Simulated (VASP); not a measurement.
**Si3Ge: relaxation of cell and atoms with PBE**

The system is Si3Ge.

```
CELL_PARAMETERS angstrom
2.65079 0.00000 0.00000
-1.32540 2.29565 0.00000
0.00000 0.00000 10.91460
ATOMIC_POSITIONS crystal
Si 0.33333 0.66667 0.76219
Si 0.33333 0.66667 0.23781
Si 0.66667 0.33333 0.00000
Ge 0.66667 0.33333 0.50000
```

```json
{"Program": "VASP 6.6.1", "Task": "relaxation of cell and atoms", "Functional": "PBE", "Potentials or basis": "VASP PAW PBE potentials, release 64 (Si, Ge_d)", "Cutoff": "500 eV", "k mesh": "18 × 18 × 4", "Occupations": "gaussian, width 0.1 eV", "Spin": "no spin polarisation", "Dipole correction": "no", "Further INCAR settings": "ALGO = Normal; EDIFF = 1e-07; IBRION = 2; EDIFFG = -0.01; NSW = 100; ISIF = 3"}
```

| Property | Result |
| --- | --- |
| Relaxed volume | 15.82 Å³/atom |
| Relaxed cell | a = 2.801 Å, b = 2.801 Å, c = 9.317 Å, α = 90.00°, β = 90.00°, γ = 120.00° |
| Space group after relaxing (to 0.1 Å) | P-6m2 (No. 187) |
| Energy gained by relaxing | 79.1 meV/atom |
| Ionic steps | 15 |
| Pressure after relaxing | -0.1 GPa |
| Largest force after relaxing | 0.006 eV/Å |

Forces on the atoms (eV/Å):
```
Si   0.000  0.000  0.006
Si   0.000  0.000 -0.006
Si   0.000  0.000  0.000
Ge   0.000  0.000  0.000
```

Step by step:
| step | energy change (eV) | largest force (eV/Å) | pressure (GPa) | volume (Å³) |
| --- | --- | --- | --- | --- |
| 1 | 0.0000 | 0.1311 | -0.42 | 66.42 |
| 2 | -0.1441 | 0.0561 | -1.40 | 65.93 |
| 3 | -0.1985 | 0.1132 | -1.64 | 65.57 |
| 4 | -0.2908 | 0.1306 | -1.59 | 64.70 |
| 5 | -0.2491 | 0.1674 | 1.31 | 62.32 |
| 6 | -0.2545 | 0.0663 | 0.77 | 62.66 |
| 7 | -0.3106 | 0.1178 | -0.83 | 63.76 |
| 8 | -0.3101 | 0.1357 | -0.91 | 63.84 |
| 9 | -0.3130 | 0.0651 | 0.74 | 62.55 |
| 10 | -0.3137 | 0.0892 | 0.23 | 62.94 |
| 11 | -0.3150 | 0.0534 | 0.17 | 63.04 |
| 12 | -0.3157 | 0.0282 | 0.00 | 63.25 |
| 13 | -0.3158 | 0.0059 | 0.03 | 63.19 |
| 14 | -0.3162 | 0.0074 | -0.09 | 63.30 |
| 15 | -0.3162 | 0.0056 | -0.06 | 63.29 |

Final structure:
```
Si Ge
1.0
     2.80060    0.00000    0.00000
    -1.40030    2.42539    0.00000
     0.00000    0.00000    9.31732
Si Ge
3 1
Direct
  0.33333 0.66667 0.76779
  0.33333 0.66667 0.23221
  0.66667 0.33333 0.00000
  0.66667 0.33333 0.50000
```

Levels at points of the mesh, in eV from the Fermi level:
```tsv
k point	band 10	band 11	band 12	band 13	band 14	band 15	band 16	band 17
(0.00, 0.00, 0.00)	-6.38	0.93	1.19	7.59	7.59	8.93	8.93	9.18
(0.50, 0.00, 0.00)	-5.55	-5.52	-1.73	-1.63	-1.22	0.58	3.00	4.63
(0.00, 0.00, 0.50)	-3.58	-3.02	5.48	6.51	7.65	7.65	8.62	8.62
(0.50, 0.00, 0.50)	-4.92	-4.00	-3.82	-3.10	1.56	2.40	2.79	3.11
```

It took 21 min on 1 thread of Intel(R) Xeon(R) Platinum 8375C CPU @ 2.90GHz (Ice Lake), with other jobs on the host, peak memory 0.27 GiB.

Caveat: the highest band isn't always empty, so the run may have too few bands.

A second look at the settings:

The output of the VASP run above holds a warning:

```
Your highest band is occupied at some k-points! Unless you are
performing a calculation for an insulator or semiconductor, without
unoccupied bands, you have included TOO FEW BANDS!! Please increase
the parameter NBANDS in file INCAR to ensure that the highest band
is unoccupied at all k-points. It is always recommended to include
a few unoccupied bands to accelerate the convergence of
molecular-dynamics runs (even for insulators or semiconductors),
since the presence of unoccupied bands improves wavefunction
prediction and helps to suppress 'band-crossings'.
```

With 17 bands the highest one wasn't always empty. A run without an empty band can't tell whether further states should be occupied, and if they should, its results are off.

The run was repeated with this line in the INCAR, all else as before:

```
NBANDS = 24
```

The warning no longer appears.

|  | first run | second run |
| --- | --- | --- |
| relaxed volume per atom (Å³) | 15.82 | 15.81 |
| relaxed length of the first cell vector (Å) | 2.801 | 2.799 |
| relaxed length of the third cell vector (Å) | 9.317 | 9.318 |

Here the values hardly move, which could only be known by checking.

Both runs used VASP 6.6.1, the later one in a build with local bug fixes. The second took 13 min on one core of an Intel Xeon 6975P-C, on a shared host.

The run was launched with:

```sh
cat potpaw_PBE.64/Si/POTCAR potpaw_PBE.64/Ge_d/POTCAR > POTCAR
mpirun -np 1 vasp_std > vasp.out
```
